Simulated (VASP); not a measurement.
## Band-edge properties of AsP (Pm-3m)

The runs below take AsP at its given cell and follow the band edges through several levels. The cell is generated by rule, not measured, and may not be a known phase.

Calculated with VASP 6.6.1; PBEsol; plane waves and PAW (As, P), in the first sound run; inputs show where later runs differ.

This is a report of a sequence of runs, with most program output left out.

The structure was built from a prototype and need not be the compound's stable phase.

## (1) Starting point

The structure is cubic, space group Pm-3m (No. 221). The conventional cell has a = 3.213 Å, b = 3.213 Å, c = 3.213 Å, α = 90.00°, β = 90.00°, γ = 90.00°. Nearest to As lie 8 P at 2.78 Å. Nearest to P lie 8 As at 2.78 Å. Farther neighbours are not listed.

Coordinates:

```cif
data_structure
_symmetry_space_group_name_H-M 'P 1'
_symmetry_Int_Tables_number 1
_cell_length_a 3.2130
_cell_length_b 3.2130
_cell_length_c 3.2130
_cell_angle_alpha 90.000
_cell_angle_beta 90.000
_cell_angle_gamma 90.000
_cell_volume 33.17
loop_
_atom_site_label
_atom_site_type_symbol
_atom_site_fract_x
_atom_site_fract_y
_atom_site_fract_z
_atom_site_occupancy
As1 As 0.00000 0.00000 0.00000 1
P2 P 0.50000 0.50000 0.50000 1
```

## (2) Relaxation of the atoms

The cell is kept as given; the atoms are relaxed first, so that no residual force shifts the band edges.

The input, INCAR:

```
SYSTEM = AsP
PREC = Accurate
ENCUT = 400
EDIFF = 1E-06
NELM = 100
ISMEAR = 0
SIGMA = 0.02
LREAL = .FALSE.
ALGO = Normal
GGA = PS
NBANDS = 11
LORBIT = 11
LWAVE = .FALSE.
LCHARG = .FALSE.
KPAR = 4
IBRION = 2
NSW = 40
ISIF = 2
EDIFFG = -0.005
```

The input, POSCAR:

```
AsP
1.0
    3.2129500000      0.0000000000      0.0000000000
    0.0000000000      3.2129500000      0.0000000000
    0.0000000000      0.0000000000      3.2129500000
As P
1 1
Direct
    0.0000000000      0.0000000000      0.0000000000
    0.5000000000      0.5000000000      0.5000000000
```

The input, KPOINTS:

```
Automatic mesh
0
Gamma
8 8 8
0 0 0
```

The projector-augmented-wave data sets are As and P (PBE family, release 64).

Launch:

```
$ mpirun -np 4 vasp_std
```

Run time: 2.8 s. Hardware: 4 MPI ranks of AMD EPYC 7R43, shared host; peak memory 0.42 GiB; 8.7 s of CPU time.

The k-mesh is coarse for a metal. The PAW data sets were made with PBE, which is usual practice but a small mismatch for other functionals. The run keeps the 48 symmetry operations of its start, so it cannot find a distortion of lower symmetry.

The forces vanish from the start, and no atom moves.

Numbers from this step:

```
SCF cycles              : 10
electrons               : 10
bands                   : 11
irreducible k-points    : 35
symmetry operations     : 48
free energy (TOTEN)     : -9.845 eV
energy at zero smearing : -9.845 eV
Fermi energy            : 7.692 eV
pressure                : -3.644 GPa
metallic                : yes
```

## (3) Bands on a dense mesh

A dense even mesh and a path are solved together, since either alone can miss a band edge.

INCAR, as its differences from that of step 2:

```diff
@@ -10,3 +10,3 @@
 GGA = PS
-NBANDS = 11
+NBANDS = 17
 LORBIT = 11
@@ -15,5 +15,2 @@
 KPAR = 4
-IBRION = 2
-NSW = 40
 ISIF = 2
-EDIFFG = -0.005
```

POSCAR is that of step 2.

The input, KPOINTS:

```
Automatic mesh
0
Gamma
12 12 12
0 0 0
```

The input, KPOINTS_OPT:

```
Line mode
24
Line-mode
Reciprocal
  0.00000000   0.00000000   0.00000000 GAMMA
  0.00000000   0.50000000   0.00000000 X

  0.00000000   0.50000000   0.00000000 X
  0.50000000   0.50000000   0.00000000 M

  0.50000000   0.50000000   0.00000000 M
  0.00000000   0.00000000   0.00000000 GAMMA

  0.00000000   0.00000000   0.00000000 GAMMA
  0.50000000   0.50000000   0.50000000 R

  0.50000000   0.50000000   0.50000000 R
  0.00000000   0.50000000   0.00000000 X

  0.50000000   0.50000000   0.00000000 M
  0.50000000   0.50000000   0.50000000 R
```

Launch:

```
$ mpirun -np 4 vasp_std
```

Run time: 11 s. Hardware: 4 MPI ranks; peak memory 0.53 GiB; 43 s of CPU time.

This step gave:

* SCF cycles: 11
* bands: 17
* irreducible k-points: 84
* free energy (TOTEN): -9.865 eV
* energy at zero smearing: -9.865 eV
* Fermi energy: 7.919 eV
* pressure: -2.440 GPa

The electronic bands at the labelled points (eV, zero at the Fermi level; # counts the bands kept):

```tsv
point	#2	#3	#4	#5	#6	#7	#8	#9
Γ	-5.50	-2.40	-2.40	-2.40	3.12	3.12	6.50	6.50
0.48 of the way	-8.21	-1.97	-1.65	-1.65	3.90	4.07	4.38	4.38
X	-12.00	0.23	0.52	0.60	0.60	0.97	0.97	6.04
0.52 of the way	-11.15	-4.39	-4.31	1.13	1.69	3.37	3.45	8.75
M	-9.71	-7.13	-7.13	1.75	2.64	4.75	4.75	7.73
0.52 of the way	-8.41	-5.36	-0.94	0.04	0.77	3.85	5.63	6.96
Γ	-5.50	-2.40	-2.40	-2.40	3.12	3.12	6.50	6.50
0.52 of the way	-8.52	-4.70	-4.70	-1.36	1.60	1.60	4.27	10.02
R	-8.13	-3.71	-3.71	-3.71	-3.62	-3.62	-3.62	17.66
0.48 of the way	-10.33	-4.26	-4.22	-2.27	-2.19	2.84	3.16	10.42
X	-12.00	0.23	0.52	0.60	0.60	0.97	0.97	6.04
jump to M	-9.71	-7.13	-7.13	1.75	2.64	4.75	4.75	7.73
0.48 of the way	-9.13	-6.33	-6.33	-1.13	-0.90	0.71	0.71	11.91
R	-8.13	-3.71	-3.71	-3.71	-3.62	-3.62	-3.62	17.66
```

Of the projections kept (As, P), the largest for each band there; the rest of the weight can lie on other orbitals:

```tsv
point	#2	#3	#4	#5	#6	#7	#8	#9
Γ	As 0.50	As 0.50	As 0.50	As 0.50	As 1.00	As 1.00	As 0.54	As 0.54
X	P 0.85	P 0.57	As 0.57	P 0.94	P 0.94	As 1.00	As 1.00	-
M	P 0.98	As 0.54	As 0.54	P 1.00	As 1.00	As 0.51	As 0.51	P 0.67
Γ	As 0.50	As 0.50	As 0.50	As 0.50	As 1.00	As 1.00	As 0.54	As 0.54
R	P 1.00	As 1.00	As 1.00	As 1.00	P 0.91	P 0.91	P 0.91	As 1.00
X	P 0.85	P 0.57	As 0.57	P 0.94	P 0.94	As 1.00	As 1.00	-
```

At -2.4 GPa the cell is away from the equilibrium volume of this level: left free, it would shrink.

## (4) Bands with spin-orbit coupling

This step: PBEsol, spin-orbit coupling; plane waves and PAW (As, P); invented cell (VASP 6.6.1).

Spin-orbit coupling can split and shift the band edges, more so for heavy elements, so the bands are solved again with spinors.

INCAR, as its differences from that of step 3:

```diff
@@ -10,3 +10,8 @@
 GGA = PS
-NBANDS = 17
+LNONCOLLINEAR = .TRUE.
+MAGMOM = 0 0 0 0 0 0
+NBANDS = 22
+GGA_COMPAT = .FALSE.
+LASPH = .TRUE.
+LSORBIT = .TRUE.
 LORBIT = 11
```

POSCAR is that of step 3.

The input, KPOINTS:

```
Automatic mesh
0
Gamma
8 8 8
0 0 0
```

KPOINTS_OPT, as its differences from that of step 3:

```diff
@@ -1,3 +1,3 @@
 Line mode
-24
+16
 Line-mode
```

Launch:

```
$ mpirun -np 4 vasp_ncl
```

Wall time 23 s (4 MPI ranks); peak memory 0.75 GiB; 87 s of CPU time.

LASPH is on here and off in the session's scalar semilocal runs, so a comparison with those holds both changes.

This step gave:

- bands: 22
- irreducible k-points: 35
- free energy (TOTEN): -9.858 eV
- energy at zero smearing: -9.857 eV
- Fermi energy: 7.691 eV
- pressure: -3.609 GPa

The spin moment in the PAW sphere vanishes on all atoms.

On-site spin-orbit energy by atom:

```tsv
atom	on-site spin-orbit energy (eV)
As1	-0.0244
P2	-0.0010
```

Electronic bands along the path, in eV, zero at the Fermi level; # counts the bands kept:

```tsv
point	#7	#8	#9	#10	#11	#12	#15	#16
Γ	-2.12	-2.12	-2.12	-2.12	3.34	3.34	6.46	6.46
0.53 of the way	-1.30	-1.30	-1.19	-1.19	3.82	3.82	4.30	4.30
X	0.69	0.69	0.77	0.77	0.82	0.82	1.33	1.33
0.53 of the way	-4.19	-4.19	1.34	1.34	1.96	1.96	3.74	3.74
M	-6.87	-6.87	1.94	1.94	2.88	2.88	5.03	5.03
0.47 of the way	-0.70	-0.70	-0.38	-0.38	1.41	1.41	5.71	5.71
Γ	-2.12	-2.12	-2.12	-2.12	3.34	3.34	6.46	6.46
0.47 of the way	-4.27	-4.27	-0.30	-0.30	2.54	2.54	4.00	4.00
R	-3.44	-3.44	-3.40	-3.40	-3.40	-3.40	-3.39	-3.39
0.47 of the way	-4.05	-4.05	-2.13	-2.13	-2.02	-2.02	3.22	3.22
X	0.69	0.69	0.77	0.77	0.82	0.82	1.33	1.33
jump to M	-6.87	-6.87	1.94	1.94	2.88	2.88	5.03	5.03
0.47 of the way	-6.11	-6.11	-0.85	-0.85	-0.55	-0.55	1.08	1.08
R	-3.44	-3.44	-3.40	-3.40	-3.40	-3.40	-3.39	-3.39
```

Of the projections kept (As, P), the largest for each band there; the rest of the weight can lie on other orbitals:

```tsv
point	#7	#8	#9	#10	#11	#12	#15	#16
Γ	P 0.52	P 0.52	P 0.52	P 0.52	As 1.00	As 1.00	As 0.54	As 0.54
X	As 0.62	As 0.62	P 0.94	P 0.94	P 0.94	P 0.94	As 1.00	As 1.00
M	As 0.53	As 0.53	P 1.00	P 1.00	As 1.00	As 1.00	As 0.51	As 0.51
Γ	P 0.52	P 0.52	P 0.52	P 0.52	As 1.00	As 1.00	As 0.54	As 0.54
R	P 0.91	P 0.91	P 0.91	P 0.91	P 0.91	P 0.91	As 1.00	As 1.00
X	As 0.62	As 0.62	P 0.94	P 0.94	P 0.94	P 0.94	As 1.00	As 1.00
```

## (5) Orbitals for bands with HSE06

This step: PBE; plane waves and PAW (As, P); invented cell (VASP 6.6.1).

The hybrid starts from PBE orbitals, which saves many expensive cycles.

The input, INCAR:

```
SYSTEM = AsP
PREC = Accurate
ENCUT = 400
EDIFF = 1E-05
NELM = 100
ISMEAR = 0
SIGMA = 0.02
LREAL = .FALSE.
ALGO = Normal
GGA = PE
NBANDS = 11
LORBIT = 11
LWAVE = .TRUE.
LCHARG = .FALSE.
KPAR = 4
```

POSCAR is that of step 4.

The input, KPOINTS:

```
Automatic mesh
0
Gamma
4 4 4
0 0 0
```

Launch:

```
$ mpirun -np 4 vasp_std
```

The job ended after 2.6 s (4 MPI ranks; peak memory 0.37 GiB; 7.1 s of CPU time).

Numbers from this step:

* SCF cycles: 10
* bands: 11
* irreducible k-points: 10
* free energy (TOTEN): -8.852 eV
* Fermi energy: 8.405 eV
* pressure: 4.835 GPa

The run ends at a pressure of 4.84 GPa.

## (6) Bands with HSE06

This step: HSE06; plane waves and PAW (As, P); invented cell (VASP 6.6.1).

A quarter of screened exact exchange corrects much of the semilocal gap error; its cost forces a coarser mesh.

The input, INCAR:

```
SYSTEM = AsP
PREC = Accurate
ENCUT = 400
EDIFF = 1E-06
NELM = 100
ISMEAR = 0
SIGMA = 0.02
LREAL = .FALSE.
ALGO = Normal
LHFCALC = .TRUE.
AEXX = 0.25
GGA = PE
HFSCREEN = 0.2
LASPH = .TRUE.
NBANDS = 11
PRECFOCK = Fast
LORBIT = 11
LWAVE = .FALSE.
LCHARG = .FALSE.
KPAR = 4
ISIF = 2
```

POSCAR is that of step 5.

KPOINTS is that of step 5.

KPOINTS_OPT, as its differences from that of step 4:

```diff
@@ -1,3 +1,3 @@
 Line mode
-16
+8
 Line-mode
```

The WAVECAR or CHGCAR of an earlier step is read.

Launch:

```
$ mpirun -np 4 vasp_std
```

Elapsed: 64 s, on 4 MPI ranks; peak memory 0.79 GiB; 4.2 min of CPU time.

The k-mesh is coarse for exact exchange; in a metal the Fermi energy and the levels can shift by several tenths of an eV on a finer one.

This step gave:

```
SCF cycles          : 9
free energy (TOTEN) : -10.58 eV
Fermi energy        : 8.427 eV
pressure            : 1.172 GPa
```

The electronic bands at the labelled points (eV, zero at the Fermi level; # counts the bands kept):

```tsv
point	#1	#2	#3	#4	#5	#6	#7	#8
Γ	-6.61	-3.35	-3.35	-3.35	3.07	3.07	6.88	6.88
0.43 of the way	-9.30	-2.79	-2.63	-2.63	3.75	4.57	4.87	4.87
X	-14.09	-0.18	0.18	0.18	0.27	0.66	0.66	6.22
0.57 of the way	-12.98	-5.95	-5.89	0.91	1.62	3.65	3.71	9.21
M	-11.57	-8.59	-8.59	1.55	2.55	5.01	5.01	8.00
0.43 of the way	-10.58	-7.23	-2.29	-0.93	1.34	3.34	5.69	8.41
Γ	-6.61	-3.35	-3.35	-3.35	3.07	3.07	6.88	6.88
0.43 of the way	-9.71	-5.49	-5.49	-0.40	2.89	2.89	3.25	8.96
R	-9.84	-4.60	-4.60	-4.60	-4.59	-4.59	-4.59	18.58
0.43 of the way	-11.92	-5.60	-5.57	-3.36	-3.23	2.03	2.30	11.61
X	-14.09	-0.18	0.18	0.18	0.27	0.66	0.66	6.22
jump to M	-11.57	-8.59	-8.59	1.55	2.55	5.01	5.01	8.01
0.43 of the way	-11.05	-7.85	-7.85	-1.35	-0.95	0.98	0.98	11.78
R	-9.84	-4.60	-4.60	-4.60	-4.59	-4.59	-4.59	18.57
```

Of the projections kept (As, P), the largest for each band there; the rest of the weight can lie on other orbitals:

```tsv
point	#1	#2	#3	#4	#5	#6	#7	#8
Γ	As 0.51	P 0.51	P 0.51	P 0.51	As 1.00	As 1.00	As 0.55	As 0.55
X	P 0.85	P 0.56	P 0.93	P 0.93	As 0.57	As 1.00	As 1.00	-
M	P 0.98	As 0.54	As 0.54	P 1.00	As 1.00	As 0.51	As 0.51	P 0.58
Γ	As 0.51	P 0.51	P 0.51	P 0.51	As 1.00	As 1.00	As 0.55	As 0.55
R	P 1.00	As 1.00	As 1.00	As 1.00	P 0.90	P 0.91	P 0.91	As 0.96
X	P 0.85	P 0.56	P 0.93	P 0.93	As 0.57	As 1.00	As 1.00	-
```

## (7) What came out

```yaml
gap_pbesol: none
gap_with_spin_orbit_coupling: none
gap_hse06_without_spin_orbit_coupling: none
```

In words: At this level the bands overlap or touch. Masses were not obtained, since there is no gap at this level. The strain response was not obtained, since there is no gap at this level.

## A fault in the set-up: a metal's Fermi level on a coarse k mesh

The levels of the band run of AsP at HSE06 are counted from its Fermi level, which comes from a 4×4×4 mesh. Exact exchange is costly, so hybrid runs tend to get coarse meshes. But a metal's Fermi level is found by counting states over the zone, and with so few points it can be far off, which shifts every level counted from it.

Below, "first run" is the band run of AsP at HSE06. The reruns have denser meshes and no path. Each hybrid run starts from fresh semilocal orbitals, whose time isn't counted. Changes from the first run's INCAR to the rerun's:

```diff
-KPAR = 4
+KPAR = 32
```

The rerun's KPOINTS:

```
Automatic mesh
0
Gamma
14 14 14
0 0 0
```

KPAR sets how the ranks divide the work, and VASP may round the number of bands up to suit it. Started by `mpirun -np 32 vasp_std`, the last run ends with:

```text
DAV:   7    -0.105603332399E+02    0.84037E-05   -0.82208E-06  3130   0.158E-02    0.438E-02
DAV:   8    -0.105603315518E+02    0.16881E-05   -0.22329E-06  2679   0.838E-03    0.237E-02
DAV:   9    -0.105603314496E+02    0.10220E-06   -0.58807E-07  1488   0.443E-03
   1 F= -.10560331E+02 E0= -.10560183E+02  d E =-.295940E-03
```

The runs side by side:

| run | k mesh | level of band 6 at Γ less the Fermi level (eV) | wall time |
| --- | --- | --- | --- |
| first run | 4×4×4 | 3.07 | 64 s on 4 ranks |
| the same again | 4×4×4 | 3.07 | 37 s on 4 ranks |
| test | 6×6×6 | 3.74 | 51 s on 4 ranks |
| test | 8×8×8 | 3.76 | 2.6 min on 4 ranks |
| test | 10×10×10 | 3.53 | 4.5 min on 8 ranks |
| test | 12×12×12 | 3.50 | 5.5 min on 16 ranks |
| rerun | 14×14×14 | 3.56 | 6.1 min on 32 ranks |

The last three rows agree within 0.07 eV, so the tabulated values have converged to about that. The first run was on 4 MPI ranks of AMD EPYC 7R43 (Zen 3), shared host. The later ones used another build of VASP 6.6.1, on AMD EPYC (Zen 3 and Zen 4) in virtual machines on shared hosts, so their times compare only roughly.

The level of band 6 at Γ less the Fermi level goes from 3.07 to 3.56 eV. The HSE06 levels above share that zero, so their distance from the Fermi level, and their shift against the semilocal bands, are off by about as much.

[Lines on the potential files, build, host, timing and source positions are cut from VASP's logs without a mark.]

[Logs are printed without paths, hosts, clocks, repeated set-up lines and the standing remarks that a program may print on its own settings, such as how far it seeks lower states.]

[Hosts, paths, dates, database ids (printed as entryN), source tags and the programs' standing remarks are cut or masked in the printed files.]

[In band tables of VASP the shares of atoms and orbitals are scaled to a sum of 1 inside the atoms' spheres.]

[Gaps and slopes under strain along one axis are those of the sampled path and mesh points; where strain splits equal valleys, another of them can be the edge.]
